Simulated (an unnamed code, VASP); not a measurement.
# Te2Mo in two plane-wave programs, part 2 of 3

Aim: how closely do two programs agree when they are given the same cell, functional and k mesh? The cell is taken from a series of runs on this material, whose earlier steps may have relaxed, scaled, displaced or heated it; both programs get it as it stands.

VASP 6.6.1 and the unnamed code.

So far: Set-up; the unnamed code: zone-centre phonons, PBEsol, pair 1.

### Step 3. VASP: zone-centre phonons, PBEsol, pair 1

Level of this step: PBEsol, no spin polarisation; plane waves and PAW (Mo_sv, Te) (VASP).

The same cell, functional and mesh now go to VASP, with its own data sets.

Lines of VASP's logs that name or quote its potential files are left out.

Input file INCAR:

```
SYSTEM = Te2Mo
PREC = Accurate
ENCUT = 500
EDIFF = 1E-08
NELM = 120
ISMEAR = 0
SIGMA = 0.01
LREAL = .FALSE.
ALGO = Normal
GGA = PS
NBANDS = 19
LASPH = .TRUE.
LORBIT = 11
LWAVE = .FALSE.
LCHARG = .FALSE.
ISIF = 2
LDIPOL = .TRUE.
IDIPOL = 3
DIPOL = 0.5 0.5 0.323
LVHAR = .TRUE.
IBRION = 8
GGA_COMPAT = .FALSE.
EFERMI = MIDGAP
NELMDL = -8
KPAR = 2
```

Input file POSCAR:

```
Te2Mo
1.0
    3.5607956091      0.0000000000      0.0000000000
   -1.7803978045      3.0837394551      0.0000000000
    0.0000000000      0.0000000000     31.0000000000
Mo Te
1 2
Direct
    0.3333333333      0.6666666667      0.3225806452
    0.6666666667      0.3333333333      0.3799057035
    0.6666666667      0.3333333333      0.2652555868
```

Input file KPOINTS:

```
Automatic mesh
0
Gamma
9 9 1
0 0 0
```

Potentials, in the order of the species: Mo_sv and Te (PBE family, release 64).

Command:

```
> mpirun -np 2 vasp_std
```

Numbers of over 12 decimals in the logs are rounded to 6 here.

Output:

```text
[banner, memory and clock lines left out]
running    2 mpi-ranks, on    1 nodes
 distrk:  each k-point on    1 cores,    2 groups
 distr:  one band on    1 cores,    1 groups

 POSCAR found type information on POSCAR MoTe
 POSCAR found :  2 types and       3 ions
|                                                                             |
|               ----> ADVICE to this user running VASP <----                  |
|                                                                             |
|     You enforced a specific xc type in the INCAR file but a different       |
|     [... a line on the potential file left out ...]
|     I HOPE YOU KNOW WHAT YOU ARE DOING!                                     |
|                                                                             |

 LDA part: xc-table for (Slater+PW92), standard interpolation
 POSCAR, INCAR and KPOINTS ok, starting setup
 FFT: planning ... GRIDC
 FFT: planning ... GRID_SOFT
 FFT: planning ... GRID
 WAVECAR not read
 entering main loop
       N       E                     dE             d eps       ncg     rms          rms(c)
DAV:   1     0.136605857895E+03    0.13661E+03   -0.11694E+04   648   0.948E+02
DAV:   2    -0.851545665824E+01   -0.14512E+03   -0.14252E+03   633   0.192E+02
DAV:   3    -0.201450367508E+02   -0.11630E+02   -0.11559E+02   666   0.486E+01
DAV:   4    -0.203613440270E+02   -0.21631E+00   -0.21588E+00   651   0.691E+00
DAV:   5    -0.203635565631E+02   -0.22125E-02   -0.22123E-02   600   0.808E-01
DAV:   6    -0.203636241069E+02   -0.67544E-04   -0.67543E-04   681   0.112E-01
DAV:   7    -0.203636248918E+02   -0.78492E-06   -0.78455E-06   625   0.126E-02
DAV:   8    -0.203636249175E+02   -0.25679E-07   -0.25316E-07   703   0.161E-03    0.158E+01
DAV:   9    -0.199106426999E+02    0.45298E+00   -0.53661E+00   473   0.131E+01    0.637E+00
DAV:  10    -0.198692044000E+02    0.41438E-01   -0.51652E+00   474   0.110E+01    0.474E+00
DAV:  11    -0.195905798931E+02    0.27862E+00   -0.13034E+00   474   0.597E+00    0.141E+00
DAV:  12    -0.195921226333E+02   -0.15427E-02   -0.11269E-01   560   0.181E+00    0.863E-01
DAV:  13    -0.195858285144E+02    0.62941E-02   -0.30543E-02   503   0.101E+00    0.224E-01
DAV:  14    -0.195857680944E+02    0.60420E-04   -0.99300E-04   574   0.191E-01    0.103E-01
[...]
DAV:  24    -0.195865267394E+02   -0.25951E-05   -0.39377E-08   474   0.719E-04    0.424E-04
DAV:  25    -0.195865282853E+02   -0.15459E-05   -0.18019E-08   442   0.483E-04    0.285E-04
DAV:  26    -0.195865292782E+02   -0.99290E-06   -0.87491E-09   401   0.247E-04    0.269E-04
DAV:  27    -0.195865295011E+02   -0.22289E-06    0.23137E-09   421   0.994E-05    0.161E-04
DAV:  28    -0.195865296384E+02   -0.13733E-06    0.18291E-09   358   0.175E-04    0.841E-05
DAV:  29    -0.195865296613E+02   -0.22895E-07    0.30522E-09   313   0.420E-05    0.601E-05
DAV:  30    -0.195865296729E+02   -0.11635E-07    0.30735E-09   297   0.324E-05    0.141E-05
DAV:  31    -0.195865296748E+02   -0.19159E-08    0.31321E-09   294   0.165E-05
   1 F= -.19586530E+02 E0= -.19586530E+02  d E =0.000000E+00
 Linear response reoptimize wavefunctions to high precision
DAV:   1    -0.195865296761E+02   -0.12806E-08    0.31362E-09   300   0.890E-06
DAV:   2    -0.195865296761E+02    0.54570E-11    0.31502E-09   294   0.337E-06
DAV:   3    -0.195865296761E+02   -0.16371E-10    0.31441E-09   285   0.177E-06
 Linear response DOF=           4
 Linear response progress:
  Degree of freedom:   1/  4
       N       E                     dE             d eps       ncg     rms          rms(c)
RMM:   1    -0.782956054327E+00   -0.78296E+00    0.42099E+00  1667   0.208E+01
RMM:   2    -0.580785287990E+00    0.20217E+00   -0.30865E-01  2361   0.369E+00    0.130E-01
RMM:   3    -0.581097535343E+00   -0.31225E-03   -0.67384E-03  2954   0.520E-01    0.668E-02
RMM:   4    -0.580445201760E+00    0.65233E-03   -0.50595E-04  3346   0.140E-01    0.270E-02
RMM:   5    -0.580274685520E+00    0.17052E-03   -0.71490E-05  3445   0.437E-02    0.479E-03
RMM:   6    -0.580320104448E+00   -0.45419E-04   -0.45973E-05  3343   0.150E-02    0.187E-03
RMM:   7    -0.580330794781E+00   -0.10690E-04   -0.28232E-05  3516   0.624E-03    0.120E-03
RMM:   8    -0.580339363810E+00   -0.85690E-05   -0.20585E-05  3376   0.313E-03    0.830E-04
RMM:   9    -0.580347368964E+00   -0.80052E-05   -0.10846E-05  3280   0.181E-03    0.120E-04
RMM:  10    -0.580346693962E+00    0.67500E-06   -0.59973E-06  3694   0.876E-04    0.568E-05
RMM:  11    -0.580346723923E+00   -0.29960E-07   -0.33362E-06  3607   0.478E-04    0.407E-05
RMM:  12    -0.580347131363E+00   -0.40744E-06   -0.23222E-06  3544   0.290E-04    0.153E-05
RMM:  13    -0.580347238455E+00   -0.10709E-06   -0.12011E-06  3772   0.171E-04    0.171E-05
RMM:  14    -0.580347534511E+00   -0.29606E-06   -0.79997E-07  3352   0.125E-04    0.633E-06
RMM:  15    -0.580347679713E+00   -0.14520E-06   -0.34389E-07  3609   0.862E-05    0.530E-06
RMM:  16    -0.580347603511E+00    0.76202E-07   -0.25208E-07  3160   0.611E-05    0.248E-06
RMM:  17    -0.580347629993E+00   -0.26482E-07   -0.16293E-07  3236   0.461E-05    0.210E-06
RMM:  18    -0.580347690108E+00   -0.60115E-07   -0.10437E-07  3401   0.417E-05    0.598E-07
RMM:  19    -0.580347684689E+00    0.54194E-08   -0.44046E-08  3004   0.344E-05    0.596E-07
 first order change of Fermi-energy  -0.32547E-03
 force on displaced ion       1 direction 1 : -14.186  -0.001   0.000
 Linear response progress:
  Degree of freedom:   2/  4
       N       E                     dE             d eps       ncg     rms          rms(c)
RMM:   1    -0.918856124731E+00   -0.91886E+00    0.45370E+00   609   0.203E+01
RMM:   2    -0.714423990103E+00    0.20443E+00   -0.29688E-01   748   0.343E+00    0.550E-01
RMM:   3    -0.694797021984E+00    0.19627E-01   -0.84748E-02   808   0.994E-01    0.272E-01
RMM:   4    -0.689440707511E+00    0.53563E-02   -0.53585E-03   765   0.323E-01    0.928E-02
RMM:   5    -0.689274280341E+00    0.16643E-03   -0.10592E-03   846   0.118E-01    0.486E-02
RMM:   6    -0.689360662331E+00   -0.86382E-04   -0.31719E-05   855   0.340E-02    0.403E-02
RMM:   7    -0.689670280305E+00   -0.30962E-03   -0.10428E-04   810   0.382E-02    0.249E-02
RMM:   8    -0.689650324765E+00    0.19956E-04   -0.11579E-05   807   0.122E-02    0.563E-03
RMM:   9    -0.689760202568E+00   -0.10988E-03    0.45686E-05   809   0.768E-03    0.352E-03
RMM:  10    -0.689873164976E+00   -0.11296E-03   -0.77781E-06   792   0.710E-03    0.341E-03
RMM:  11    -0.689874879245E+00   -0.17143E-05    0.15238E-05   895   0.212E-03    0.129E-03
RMM:  12    -0.689921157658E+00   -0.46278E-04    0.26130E-06   805   0.397E-03    0.103E-03
RMM:  13    -0.689930675641E+00   -0.95180E-05   -0.23748E-06   863   0.155E-03    0.973E-04
RMM:  14    -0.689937719285E+00   -0.70436E-05    0.32708E-06   882   0.151E-03    0.262E-04
[...]
RMM:  21    -0.689921281690E+00    0.36648E-07    0.36630E-08   854   0.504E-05    0.429E-06
RMM:  22    -0.689921361831E+00   -0.80141E-07    0.40967E-08   856   0.397E-05    0.298E-06
RMM:  23    -0.689921500433E+00   -0.13860E-06   -0.17685E-08   767   0.377E-05    0.975E-07
RMM:  24    -0.689921582672E+00   -0.82239E-07   -0.70449E-09   759   0.354E-05    0.884E-07
RMM:  25    -0.689921723054E+00   -0.14038E-06   -0.28184E-09   741   0.358E-05    0.602E-07
RMM:  26    -0.689921750470E+00   -0.27416E-07   -0.43431E-08   536   0.345E-05    0.567E-07
RMM:  27    -0.689921766323E+00   -0.15853E-07    0.23243E-08   569   0.345E-05    0.223E-07
RMM:  28    -0.689921767304E+00   -0.98155E-09   -0.19831E-08   424   0.341E-05    0.212E-07
 first order change of Fermi-energy  -0.62890E-01
 force on displaced ion       1 direction 3 :   0.000  -0.000 -47.721
 Linear response progress:
  Degree of freedom:   3/  4
       N       E                     dE             d eps       ncg     rms          rms(c)
RMM:   1    -0.411509048315E-01   -0.41151E-01   -0.50975E-03  3860   0.953E-01
RMM:   2    -0.377702307058E-01    0.33807E-02   -0.41827E-03  2652   0.308E-01    0.761E-02
RMM:   3    -0.378193410150E-01   -0.49110E-04   -0.27253E-04  2690   0.789E-02    0.438E-02
RMM:   4    -0.378205978720E-01   -0.12569E-05   -0.18852E-05  2737   0.240E-02    0.270E-02
RMM:   5    -0.378264986046E-01   -0.59007E-05   -0.70035E-06  2611   0.166E-02    0.301E-03
RMM:   6    -0.378191362709E-01    0.73623E-05   -0.46264E-07  2853   0.419E-03    0.833E-04
RMM:   7    -0.378167105542E-01    0.24257E-05   -0.20272E-08  2900   0.109E-03    0.668E-04
RMM:   8    -0.378161887256E-01    0.52183E-06   -0.13963E-07  2761   0.340E-04    0.273E-04
RMM:   9    -0.378160381155E-01    0.15061E-06    0.15207E-08  2689   0.191E-04    0.621E-05
RMM:  10    -0.378160390845E-01   -0.96900E-09    0.69988E-09  3049   0.682E-05    0.280E-05
 first order change of Fermi-energy   0.15632E-03
 force on displaced ion       2 direction 1 :  -6.763   0.001   0.001
 Linear response progress:
  Degree of freedom:   4/  4
       N       E                     dE             d eps       ncg     rms          rms(c)
RMM:   1    -0.114412467680E+00   -0.11441E+00   -0.24622E-02  1175   0.160E+00
RMM:   2    -0.839532191977E-01    0.30459E-01   -0.13280E-02   777   0.541E-01    0.321E-01
RMM:   3    -0.791007371412E-01    0.48525E-02   -0.19393E-02   769   0.419E-01    0.216E-01
[... 7 lines left out ...]
RMM:  11    -0.780579268539E-01   -0.15826E-04   -0.36569E-07   758   0.148E-03    0.652E-04
RMM:  12    -0.780843151339E-01   -0.26388E-04   -0.58652E-07   777   0.156E-03    0.319E-04
RMM:  13    -0.780849707188E-01   -0.65558E-06   -0.20151E-07   807   0.906E-04    0.220E-04
RMM:  14    -0.780871359370E-01   -0.21652E-05    0.27111E-07   809   0.638E-04    0.164E-04
RMM:  15    -0.780865068621E-01    0.62907E-06    0.61371E-08   804   0.329E-04    0.763E-05
RMM:  16    -0.780849875924E-01    0.15193E-05    0.29198E-07   813   0.259E-04    0.619E-05
RMM:  17    -0.780840286992E-01    0.95889E-06    0.13284E-08   828   0.146E-04    0.403E-05
RMM:  18    -0.780834705424E-01    0.55816E-06    0.24578E-07   797   0.657E-05    0.252E-05
RMM:  19    -0.780832031649E-01    0.26738E-06    0.46276E-08   836   0.436E-05    0.116E-05
RMM:  20    -0.780830896160E-01    0.11355E-06    0.63929E-08   792   0.338E-05    0.273E-06
RMM:  21    -0.780830817624E-01    0.78536E-08    0.34837E-10   733   0.249E-05    0.327E-06
 first order change of Fermi-energy   0.12834E+01
 force on displaced ion       2 direction 3 :   0.000   0.000  -7.081
 Linear response finished
```

OUTCAR, selected parts (step 3):

```text
ion  position               nearest neighbor table
   1  0.333  0.667  0.323-   2 2.72   2 2.72   2 2.72   3 2.72   3 2.72   3 2.72
   2  0.667  0.333  0.380-   1 2.72   1 2.72   1 2.72   3 3.55
   3  0.667  0.333  0.265-   1 2.72   1 2.72   1 2.72   2 3.55

  LATTYP: Found a hexagonal cell.
 ALAT       =     3.5607956091
 C/A-ratio  =     8.7059195200

 Subroutine GETGRP returns: Found 12 space group operations
 (whereof  6 operations were pure point group operations)

The static configuration has the point symmetry C_3v.
 The point group associated with its full space group is D_3h.

 Found     12 irreducible k-points:

   k-points           NKPTS =     12   k-points in BZ     NKDIM =     12   number of bands    NBANDS=     19

   dimension x,y,z NGX =    28 NGY =   28 NGZ =  240
   dimension x,y,z NGXF=    56 NGYF=   56 NGZF=  480

   ENCUT  =  500.0 eV  36.75 Ry    6.06 a.u.   6.49  6.49 56.52*2*pi/ulx,y,z

   NELECT =      26.0000    total number of electrons

 k-points in reciprocal lattice and weights: Automatic mesh
   0.00000000  0.00000000  0.00000000       0.012
   0.11111111  0.00000000  0.00000000       0.074
   0.22222222  0.00000000  0.00000000       0.074
   0.33333333 -0.00000000  0.00000000       0.074
   0.44444444  0.00000000  0.00000000       0.074
   0.11111111  0.11111111  0.00000000       0.074
   0.22222222  0.11111111  0.00000000       0.148
   0.33333333  0.11111111  0.00000000       0.148
   0.44444444  0.11111111  0.00000000       0.074
   0.22222222  0.22222222  0.00000000       0.074
   0.33333333  0.22222222  0.00000000       0.148
   0.33333333  0.33333333  0.00000000       0.025

 dipolmoment           0.000000      0.000000      0.000000 electrons x Angstroem

 average (electrostatic) potential at core
       1 -83.3360       2 -95.9901       3 -95.9901

  Total       -1.3589799     -1.3589799      0.1019414     -0.0000000     -0.0000000      0.0000000
  in kB       -6.3964236     -6.3964236      0.4798160     -0.0000000     -0.0000000      0.0000000
  external PRESSURE =      -4.1043437 kB  Pullay stress =       0.0000000 kB

  energy-cutoff  :      500.00
  volume of cell :      340.40
      direct lattice vectors                 reciprocal lattice vectors
     3.560795609  0.000000000  0.000000000     0.280836114  0.162140806  0.000000000
    -1.780397804  3.083739455  0.000000000     0.000000000  0.324281612  0.000000000
     0.000000000  0.000000000 31.000000000     0.000000000  0.000000000  0.032258065

 POSITION                                       TOTAL-FORCE (eV/Angst)
 -----------------------------------------------------------------------------------
     -0.00000      2.05583     10.00000        -0.000000      0.000000      0.000000
      1.78040      1.02791     11.77708         0.000000     -0.000000      0.030977
      1.78040      1.02791      8.22292         0.000000      0.000000     -0.030977
 -----------------------------------------------------------------------------------
    total drift:                                0.000000     -0.000000      0.000016

 Eigenvectors and eigenvalues of the dynamical matrix
 ----------------------------------------------------

   1 f  =   11.493086 THz    72.213188 2PiTHz  383.368076 cm-1    47.531562 meV
             X         Y         Z           dx          dy          dz
     -0.000000  2.055826 10.000000    -0.000000   -0.000000    0.962384
      1.780398  1.027913 11.777077     0.000000    0.000000   -0.192115
      1.780398  1.027913  8.222923     0.000000    0.000000   -0.192115

   2 f  =    7.050593 THz    44.300184 2PiTHz  235.182476 cm-1    29.158898 meV
             X         Y         Z           dx          dy          dz
     -0.000000  2.055826 10.000000    -0.806881   -0.275501   -0.000000
      1.780398  1.027913 11.777077     0.349667    0.119390   -0.000000
      1.780398  1.027913  8.222923     0.349667    0.119390    0.000000

   3 f  =    7.050593 THz    44.300184 2PiTHz  235.182476 cm-1    29.158898 meV
             X         Y         Z           dx          dy          dz
     -0.000000  2.055826 10.000000     0.275501   -0.806881    0.000000
      1.780398  1.027913 11.777077    -0.119390    0.349667    0.000000
      1.780398  1.027913  8.222923    -0.119390    0.349667   -0.000000

   4 f  =    5.206353 THz    32.712479 2PiTHz  173.665235 cm-1    21.531735 meV
             X         Y         Z           dx          dy          dz
     -0.000000  2.055826 10.000000     0.000000   -0.000000   -0.000000
      1.780398  1.027913 11.777077    -0.000000    0.000000   -0.707107
      1.780398  1.027913  8.222923     0.000000   -0.000000    0.707107

   5 f  =    3.512048 THz    22.066848 2PiTHz  117.149307 cm-1    14.524656 meV
             X         Y         Z           dx          dy          dz
     -0.000000  2.055826 10.000000    -0.000000    0.000000   -0.000000
      1.780398  1.027913 11.777077     0.669177    0.228478   -0.000000
      1.780398  1.027913  8.222923    -0.669177   -0.228478    0.000000

   6 f  =    3.512048 THz    22.066848 2PiTHz  117.149307 cm-1    14.524656 meV
             X         Y         Z           dx          dy          dz
     -0.000000  2.055826 10.000000     0.000000   -0.000000   -0.000000
      1.780398  1.027913 11.777077    -0.228478    0.669177   -0.000000
      1.780398  1.027913  8.222923     0.228478   -0.669177   -0.000000

   7 f/i=    0.001445 THz     0.009081 2PiTHz    0.048212 cm-1     0.005977 meV
             X         Y         Z           dx          dy          dz
     -0.000000  2.055826 10.000000    -0.484761   -0.195059    0.000000
      1.780398  1.027913 11.777077    -0.559311   -0.225056   -0.000000
      1.780398  1.027913  8.222923    -0.559311   -0.225056    0.000000

   8 f/i=    0.001445 THz     0.009081 2PiTHz    0.048212 cm-1     0.005977 meV
             X         Y         Z           dx          dy          dz
     -0.000000  2.055826 10.000000     0.195059   -0.484761   -0.000000
      1.780398  1.027913 11.777077     0.225056   -0.559311   -0.000000
      1.780398  1.027913  8.222923     0.225056   -0.559311   -0.000000

   9 f/i=    3.241198 THz    20.365050 2PiTHz  108.114741 cm-1    13.404513 meV
             X         Y         Z           dx          dy          dz
     -0.000000  2.055826 10.000000    -0.000000    0.000000   -0.271692
      1.780398  1.027913 11.777077    -0.000000    0.000000   -0.680508
      1.780398  1.027913  8.222923    -0.000000    0.000000   -0.680508

 ELASTIC MODULI CONTR FROM IONIC RELAXATION (kBar)
 Direction    XX          YY          ZZ          XY          YZ          ZX
 --------------------------------------------------------------------------------
 XX         -68.6821    -40.0960   -150.0999     -0.0000      0.0000     -0.0000
 YY         -40.0960    -68.6821   -150.0999     -0.0000      0.0000     -0.0000
 ZZ        -150.0999   -150.0999   -414.2376     -0.0000      0.0000     -0.0000
 XY          -0.0000     -0.0000     -0.0000    -14.2930     -0.0000      0.0000
 YZ           0.0000      0.0000      0.0000     -0.0000   -207.8531     -0.0000
 ZX          -0.0000     -0.0000     -0.0000      0.0000     -0.0000   -150.1845
 --------------------------------------------------------------------------------

 vacuum level on the upper side and lower side of the slab         2.828         2.828
```

This run has no spin polarisation, so a moment on Mo, if there is one, isn't seen. The gap is read on the k-mesh alone, so it is an upper bound where the band edges lie off the mesh. Energies printed during the response cycles are not total energies of the cell. The PAW data sets were made with PBE, which is usual practice but a small mismatch for other functionals.

### Step 4. Comparison

Known differences besides the potentials themselves: fixed occupations in the unnamed code, narrow Gaussian smearing in VASP; the unnamed code cuts the interaction across the vacuum, VASP repeats the sheet with a dipole correction (LDIPOL); the data sets hold 46 valence electrons in the unnamed code (on its PAW soft_1 files) and 26 in VASP; the cutoff is 420 eV in the unnamed code and 500 eV in VASP; the unnamed code makes its cores anew for this functional, VASP keeps those of its PBE data sets. Total energies have different zeros and are not compared.

Both answers:

| quantity | unnamed code | VASP | difference |
| --- | --- | --- | --- |
| frequency 1 of the sorted lists (cm⁻¹) | 0.0 | -108.1 | +108.1 |

That frequency is where the two lists differ most. Here are all the zone-centre modes by rising frequency (cm⁻¹; imaginary ones negative). Three are rigid translations and should lie at zero:

| program | modes |
| --- | --- |
| unnamed code | 0.0, 0.0, 0.0, 117.1, 117.1, 173.0, 235.0, 235.0, 292.1 |
| VASP | -108.1, 0.0, 0.0, 117.1, 117.1, 173.7, 235.2, 235.2, 383.4 |

Not compared: the zone-centre modes one by one (VASP has an acoustic mode far from zero). Where the cell holds vacuum, a pressure given here is an average over it and none of the material.

### Rerun: the dipole correction in a response run

The input of VASP's phonon run in step 3 combines linear response (IBRION = 8) with the dipole correction (LDIPOL). VASP doesn't warn of that, but in this version the combination can spoil the modes that move atoms along the normal. The modes show it: a free slab can be moved in any direction at no cost, so three of them must be zero, yet only two lie within 10 cm⁻¹ of zero.

The rerun leaves the dipole correction out. Changes to INCAR:

```diff
-LDIPOL = .TRUE.
-IDIPOL = 3
-DIPOL = 0.5 0.5 0.323
-LVHAR = .TRUE.
```

VASP rounds the bands to 20 for these ranks. Before and after:

| run | LDIPOL |
| --- | --- |
| first run | on |
| rerun | off |
| finite displacements | on |

The modes in cm⁻¹, with imaginary ones negative and each column sorted, so that a row need not be the same vibration throughout:

| no. | first run | rerun | finite displacements | unnamed code, unchanged |
| --- | --- | --- | --- | --- |
| 1 | -108.1 | -0.1 | 0.0 | 0.0 |
| 2 | 0.0 | -0.1 | 0.0 | 0.0 |
| 3 | 0.0 | 0.0 | 0.0 | 0.0 |
| 4 | 117.1 | 117.1 | 117.1 | 117.1 |
| 5 | 117.1 | 117.1 | 117.1 | 117.1 |
| 6 | 173.7 | 173.7 | 173.7 | 173.0 |
| 7 | 235.2 | 235.2 | 235.1 | 235.0 |
| 8 | 235.2 | 235.2 | 235.1 | 235.0 |
| 9 | 383.4 | 293.0 | 293.1 | 292.1 |

Finite displacements (IBRION = 6) are an independent check, and do work with the dipole correction. Row by row, the rerun and that check differ by at most 0.2 cm⁻¹. The first run was on 2 MPI ranks of AMD EPYC 7R43 (Zen 3), shared host. The new runs used another build of VASP 6.6.1, on 8 MPI ranks of AMD EPYC (Zen 3) in a virtual machine, shared host.

Row by row, the first run and the rerun differ most at no. 1 (-108.1 against -0.1 cm⁻¹) and no. 9 (383.4 against 293.0 cm⁻¹). Row by row, the rerun and the unnamed code differ by at most 1.0 cm⁻¹. These values supersede the first ones. Other numbers and conclusions above still rest on the first settings, and may be off too.

[end of part 2 of 3]

[Lines on the potential files, build, host, timing and source positions are cut from VASP's logs without a mark.]

[Logs are printed without paths, hosts, clocks, repeated set-up lines and the standing remarks that a program may print on its own settings, such as how far it seeks lower states.]

[Hosts, paths, dates, database ids (printed as entryN), source tags and the programs' standing remarks are cut or masked in the printed files.]

[VASP runs that did not converge can be left out without a line of their own.]
